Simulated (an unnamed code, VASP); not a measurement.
# Cross-check of SnTeSe between VASP and the unnamed code, part 2 of 2

One calculation is typed for both programs; each brings its own data sets. How far apart do they land? The cell is taken from a series of runs on this material, whose earlier steps may have relaxed, scaled, displaced or heated it; both programs get it as it stands.

VASP 6.6.1 and the unnamed code.

So far: The starting structure; VASP: zone-centre phonons, PBE.

## 3. The unnamed code: zone-centre phonons, PBE

Level of this step: the unnamed code beside VASP: Kohn-Sham DFT, plane waves, PBE (unnamed code).

The unnamed code runs on its PAW soft_1 files.

The same cell, functional, mesh and smearing now go to the unnamed code, which takes its cutoff from its data sets.

File input.yaml:

```yaml
crystal:
  lattice:
    - [3.9526861559, 0.0, 0.0]
    - [-1.9763430779, 3.4577036608, 0.0]
    - [0.0, 0.0, 30.0]
  atoms:
    - { symbol: Sn, position: [-0.0006264787, -0.0012529574, 0.3353700856] }
    - { symbol: Se, position: [0.3327590701, 0.6655181401, 0.3875668204] }
    - { symbol: Te, position: [0.6678674086, 0.3357348172, 0.2737297605] }
  periodic: [true, true, false]
kpoints:
  mp_grid: { grid: [12, 12, 1] }
hamiltonian:
  xc: pbe
  pseudopotentials: { kind: paw, paw: { folder: soft_1 } }
scf:
  occupations: { method: methfessel_paxton, width: 0.2 }
output:
  eigenvalues: true
phonons:
  method: dfpt
```

Run with:

```
$ dft run input.yaml --threads 8 --pin off --max-ram 16384MiB --backend cpu --events-out ev --progress --plain --runs-dir out
```

Numbers of over 12 decimals in the logs are rounded to 6 here.

Output:

```text
zone centre: on kpoints.mp_grid the ground state, and the responses unless they are solved on pairs of k-points, stand on 43 of the mesh's 144 k-points, reduced under 2 symmetry operations, with k and −k counted as one. Each operation leaves every solved displacement unchanged or reverses it
Engine: dft, x86_64-unknown-linux-gnu
Pseudopotentials: kind: paw
Pseudopotential: Sn, paw, valence charge 14, recommended cutoff 420 eV (normal), soft_1/Sn.paw
Pseudopotential: Se, paw, valence charge 16, recommended cutoff 420 eV (normal), soft_1/Se.paw
Pseudopotential: Te, paw, valence charge 16, recommended cutoff 420 eV (normal), soft_1/Te.paw
Functional definition: PBE
  parameter kappa = 0.804
  parameter beta = 0.066725
  exchange = pbe_x(kappa = kappa, mu = beta*pi^2/3)
  correlation = pbe_c(beta = beta)
Crystal: 3 atoms, lattice volume = 410.017 Å³
Basis set: ecut = 420 eV, 8097 PW (Γ), exchange–correlation on 54×54×432 points (8 copies of the dense FFT grid, shifted against one another)
Bands: 28, of which v1, the nominal top of the filled ones, is band 23 counted from 1 (22 counted from 0)
Symmetry: 2 space group operations
k-points: 43 of 144 (time reversal used)
Non-local potential: Sn, projectors of the file, l = 0: 2, l = 1: 2, l = 2: 2, l = 3: 1
Non-local potential: Se, projectors of the file, l = 0: 2, l = 1: 2, l = 2: 3, l = 3: 1
Non-local potential: Te, projectors of the file, l = 0: 2, l = 1: 2, l = 2: 2, l = 3: 1
PAW form: soft (Blöchl's): semilocal exchange-correlation on the pseudo side does not see the compensation charge
PAW one-centre angular grid: Sn, 590 points (default); XC on 64 Gauss nodes
PAW one-centre angular grid: Se, 590 points (default); XC on 64 Gauss nodes
PAW one-centre angular grid: Te, 590 points (default); XC on 64 Gauss nodes
Initial density: superposition of atomic densities (neutral atoms: chi_scale 0, normalization atom)
Initial wavefunctions: pseudopotential atomic-orbital guess
Functional: x = pbe(κ = 0.804, μ = 0.219515), c = pbe(β = 0.066725)
iter 1 solved again at ethr=1.85e-3 eV; its pass at ethr=3.10e-3 eV (dr2=8.50e-1 eV) is discarded
SCF iter   1: F=—  HF=-18474.140122 eV  |F-HF|=—  |Δ(HF+E_count)|=         —  Δρ=1.10e-2  dr2=8.63e-1  ethr=1.85e-3  ⟨swp⟩=1.2  Hψ=9609  notcnv=0
preconditioner: auto → LDOS  [metal: Δε(μ)=0.015 eV  Ē_g=9.011 eV  σ=0.200 eV  W_gap=0.06  n_scr=48 (ndim 8)  ℏωp=7.3 eV  f_vac=0.753  D(μ)=1.08/eV (n_scr^D=6)  β→1.0]
SCF iter   2: F=—  HF=-18474.038572 eV  |F-HF|=—  |Δ(HF+E_count)|=   1.02e-1  S|Δr|=    0.00e0  Δρ=6.01e-3  dr2=6.17e-1  ethr=1.85e-3  ⟨swp⟩=4.0  Hψ=3058  notcnv=0  defer=9
SCF iter   3: F=—  HF=-18473.957856 eV  |F-HF|=—  |Δ(HF+E_count)|=   8.07e-2  S|Δr|=    0.00e0  Δρ=1.28e-3  dr2=2.35e-2  ethr=1.34e-3  ⟨swp⟩=2.6  Hψ=2156  notcnv=0  defer=9
SCF iter   4: F=—  HF=-18473.955543 eV  |F-HF|=—  |Δ(HF+E_count)|=   2.31e-3  S|Δr|=    0.00e0  Δρ=4.60e-4  dr2=2.58e-3  ethr=5.10e-5  ⟨swp⟩=3.7  Hψ=2556  notcnv=0  defer=9
SCF iter   5: F=—  HF=-18473.955151 eV  |F-HF|=—  |Δ(HF+E_count)|=   3.92e-4  S|Δr|=    0.00e0  Δρ=1.08e-4  dr2=1.22e-4  ethr=5.61e-6  ⟨swp⟩=2.7  Hψ=1866  notcnv=0  defer=9
SCF iter   6: F=—  HF=-18473.955182 eV  |F-HF|=—  |Δ(HF+E_count)|=   3.19e-5  S|Δr|=    0.00e0  Δρ=3.28e-5  dr2=8.32e-6  ethr=2.64e-7  ⟨swp⟩=2.8  Hψ=2454  notcnv=0  defer=9
SCF iter   7: F=—  HF=-18473.955182 eV  |F-HF|=—  |Δ(HF+E_count)|=   5.86e-8  S|Δr|=    0.00e0  Δρ=1.01e-5  dr2=4.57e-7  ethr=1.81e-8  ⟨swp⟩=3.9  Hψ=2578  notcnv=0  defer=9
SCF iter   8: F=—  HF=-18473.955230 eV  |F-HF|=—  |Δ(HF+E_count)|=   4.79e-5  S|Δr|=    0.00e0  Δρ=2.51e-6  dr2=2.92e-8  ethr=9.94e-10  ⟨swp⟩=3.7  Hψ=2400  notcnv=0  defer=9
SCF iter   9: F=—  HF=-18473.955230 eV  |F-HF|=—  |Δ(HF+E_count)|=   7.18e-8  S|Δr|=    0.00e0  Δρ=7.46e-7  dr2=2.02e-9  ethr=6.34e-11  ⟨swp⟩=3.0  Hψ=2475  notcnv=0  defer=9
SCF iter  10: F=—  HF=-18473.955230 eV  |F-HF|=—  |Δ(HF+E_count)|=   2.97e-8  S|Δr|=    0.00e0  Δρ=1.99e-7  dr2=1.13e-10  ethr=4.38e-12  ⟨swp⟩=3.0  Hψ=2498  notcnv=0  defer=9
SCF iter  11: F=—  HF=-18473.955230 eV  |F-HF|=—  |Δ(HF+E_count)|=   5.31e-9  S|Δr|=    0.00e0  Δρ=4.67e-8  dr2=1.18e-11  ethr=1.00e-12  ⟨swp⟩=17.1  Hψ=8961  notcnv=0
SCF iter  12: F=-18473.955230 eV  HF=-18473.955230 eV  |F-HF|=9.46e-11  |Δ(HF+E_count)|=  4.26e-10  S|Δr|=    0.00e0  Δρ=1.14e-8  dr2=5.90e-13  ethr=1.00e-12  ⟨swp⟩=8.3  Hψ=6389  notcnv=0
SCF 1 converged in 12 iterations: F = -18473.955230 eV  dr2 = 5.90e-13
  greatest PAW one-centre occupation: 1.000 electrons in one spin orbital (limit 2), on the Se atom at site 1 (counted from 0), in its partial waves of l = 2
DFPT response loops at Γ: preconditioner auto → none (partly filled bands, converged f_vac=0.757); β = 0.50; Broyden in place of MSR1
SCF converged after 12 iterations
Stability not checked: this state was not tested for a lower state beside it, because cold or Methfessel-Paxton smearing, or corrected tetrahedra, fill the levels in a way that the test cannot read (fill_not_monotonic; see scf.lower_state_search)
Free energy (F): -18473.955230 eV
Harris-Foulkes:  -18473.955230 eV  (|F-HF|=9.46e-11)
Internal energy: -18473.954208 eV  (E = F + TS)
E sigma→0 (E₀):  -18473.954975 eV
Entropy (-TS):   -0.001022 eV (-0.341 meV/atom)
Fermi energy:    -5.178828 eV
--- Per-component energies (eV) ---
  E_band       = -1374.168371
  E_kinetic    = 449.437637
  E_local      = -86180.900045  (includes V_loc(G=0)·N_el)
  E_nonlocal   = -143.376180
  E_hartree    = 42840.644751
  E_xc         = -331.795377
  E_vxc        = -270.423526  (∫ρ·V_xc dr)
  E_paw        = -11172.380280  (= ΣΔE_a)
  E_vpaw       = -910.195766  (= ΣTr[D̂ρ^β])
  E_aug_tail   = 0.000007  (compensation charges beyond the density's cutoff)
  E_ewald      = 36064.415278
  E_smearing   = -0.001022  (= −TS)
  E_closure    = -0.000000  (closes the sum)
  Σ components = -18473.955230   (vs F -18473.955230, Δ=0.00e0)
--- Band table (eV; the first three rows and the last of 43) ---
  k-point 0: bands = [... 19 lower, -6.3826, -6.3427, -5.1288, -5.0473, -4.5119, -2.4375, -1.6186 (-1.6186°), -1.5653, ... 1 higher]
  k-point 1: bands = [... 19 lower, -6.8421, -6.4706, -5.6647, -5.0948, -4.1202, -2.1043, -1.6628 (-1.6628°), -1.4159, ... 1 higher]
  k-point 2: bands = [... 19 lower, -6.8833, -6.7767, -6.4839, -5.2282, -3.8561, -2.1648, -1.0732 (-1.0732°), -0.9837, ... 1 higher]
  k-point 42: bands = [... 19 lower, -8.8237, -7.9902, -6.9019, -6.1812, -4.2813, -1.5652, -0.7466, -0.2251, ... 1 higher]
  ° read free of the cell's end (the report's vacuum.weakly_bound_levels)
--- Phonons (Γ-DFPT): 9 representative perturbations + reference, on 43 of 144 k-points (Σ response iterations 33) ---
  k mesh reduced under 2 symmetry operations, with k and −k counted as one. Each operation leaves every solved displacement unchanged or reverses it
  ASR residual: 1.198e-4 → 0.000e0 eV/Å²; symmetrization residual: 4.336e-5 eV/Å²
  ASR residual per site (eV/Å²): 1.20e-4 2.32e-5 3.92e-5
  Γ frequencies (cm⁻¹): 0.00 0.00 0.00 76.03 79.10 116.05 118.83 130.54 209.13
  non-analytic LO–TO correction: not included (Born effective charges unavailable; polar crystals: no LO–TO splitting at Γ)
```

Elapsed: 60 s, on 8 threads of AMD EPYC 7B13 (Zen 3), shared host; peak memory 2.3 GiB.

## 4. Side by side

Known differences besides the potentials themselves: the unnamed code cuts the interaction across the vacuum, VASP repeats the sheet with a dipole correction (LDIPOL); the data sets hold 46 valence electrons in the unnamed code (on its PAW soft_1 files) and 26 in VASP; the cutoff is 420 eV in the unnamed code and 500 eV in VASP. Total energies have different zeros and are not compared.

Both answers:

```tsv
quantity	unnamed code	VASP	difference
frequency 1 of the sorted lists (cm⁻¹)	0.0	-43.0	+43.0
```

That frequency is where the two lists differ most. Here are all the zone-centre modes by rising frequency (cm⁻¹; imaginary ones negative). Three are rigid translations and should lie at zero:

```tsv
program	modes
unnamed code	0.0, 0.0, 0.0, 76.0, 79.1, 116.0, 118.8, 130.5, 209.1
VASP	-43.0, -0.3, -0.1, 76.4, 79.3, 116.0, 119.2, 126.6, 204.4
```

Not compared: the zone-centre modes one by one (VASP has an acoustic mode far from zero). Where the cell holds vacuum, a pressure given here is an average over it and none of the material.

## 5. Summary of results

```
difference in frequency 1 of the sorted lists (zone-centre phonons, PBE) : 43 cm⁻¹
```

In words: The difference in frequency 1 of the sorted lists is 43 cm⁻¹ (zone-centre phonons, PBE). The data sets hold unlike numbers of valence electrons (46 in the unnamed code and 26 in VASP), so part of the differences may come from the potentials. What causes the difference of the zone-centre phonons, PBE pair stays open here. Such differences can come from data sets, numerical settings and the points named under the comparisons, not from the functional's error against experiment.

## A fault in the set-up: the dipole correction in a response run

The run discussed here is from an earlier part, so its input isn't shown above.

The input of VASP's phonon run of SnTeSe at PBE combines linear response (IBRION = 8) with the dipole correction (LDIPOL). VASP doesn't warn of that, but in this version the combination can spoil the modes that move atoms along the normal. The modes show it: a free slab can be moved in any direction at no cost, so three of them must be zero, yet only two lie within 10 cm⁻¹ of zero.

The rerun leaves the dipole correction out. Changes to INCAR:

```diff
-LDIPOL = .TRUE.
-IDIPOL = 3
-DIPOL = 0.5 0.5 0.332
-LVHAR = .TRUE.
-KPAR = 2
+KPAR = 8
```

KPAR shares the k points among the ranks. The runs side by side:

| run | LDIPOL |
| --- | --- |
| first run | on |
| rerun | off |
| finite displacements | on |

The modes in cm⁻¹, with imaginary ones negative and each column sorted, so that a row need not be the same vibration throughout:

| no. | first run | rerun | finite displacements | unnamed code, unchanged |
| --- | --- | --- | --- | --- |
| 1 | -43.0 | -0.3 | -0.1 | 0.0 |
| 2 | -0.3 | -0.1 | 0.0 | 0.0 |
| 3 | -0.1 | -0.1 | 0.0 | 0.0 |
| 4 | 76.4 | 76.4 | 76.2 | 76.0 |
| 5 | 79.3 | 79.3 | 79.2 | 79.1 |
| 6 | 116.0 | 116.0 | 116.1 | 116.0 |
| 7 | 119.2 | 119.2 | 119.1 | 118.8 |
| 8 | 126.6 | 131.0 | 131.0 | 130.5 |
| 9 | 204.4 | 209.7 | 209.8 | 209.1 |

Finite displacements (IBRION = 6) are an independent check, and do work with the dipole correction. Row by row, the rerun and that check differ by at most 0.2 cm⁻¹. The first run was on 2 MPI ranks of AMD EPYC 9R45 (Zen 5), shared host. The new runs used another build of VASP 6.6.1, on 8 MPI ranks of AMD EPYC (Zen 3) in a virtual machine, shared host.

Row by row, the first run and the rerun differ most at no. 1 (-43.0 against -0.3 cm⁻¹) and no. 9 (204.4 against 209.7 cm⁻¹). Row by row, the rerun and the unnamed code differ by at most 0.6 cm⁻¹. These values supersede the first ones. Other numbers and conclusions above still rest on the first settings, and may be off too.

[Lines on the potential files, build, host, timing and source positions are cut from VASP's logs without a mark.]

[Logs are printed without paths, hosts, clocks, repeated set-up lines and the standing remarks that a program may print on its own settings, such as how far it seeks lower states.]

[Hosts, paths, dates, database ids (printed as entryN), source tags and the programs' standing remarks are cut or masked in the printed files.]

[VASP runs that did not converge can be left out without a line of their own.]
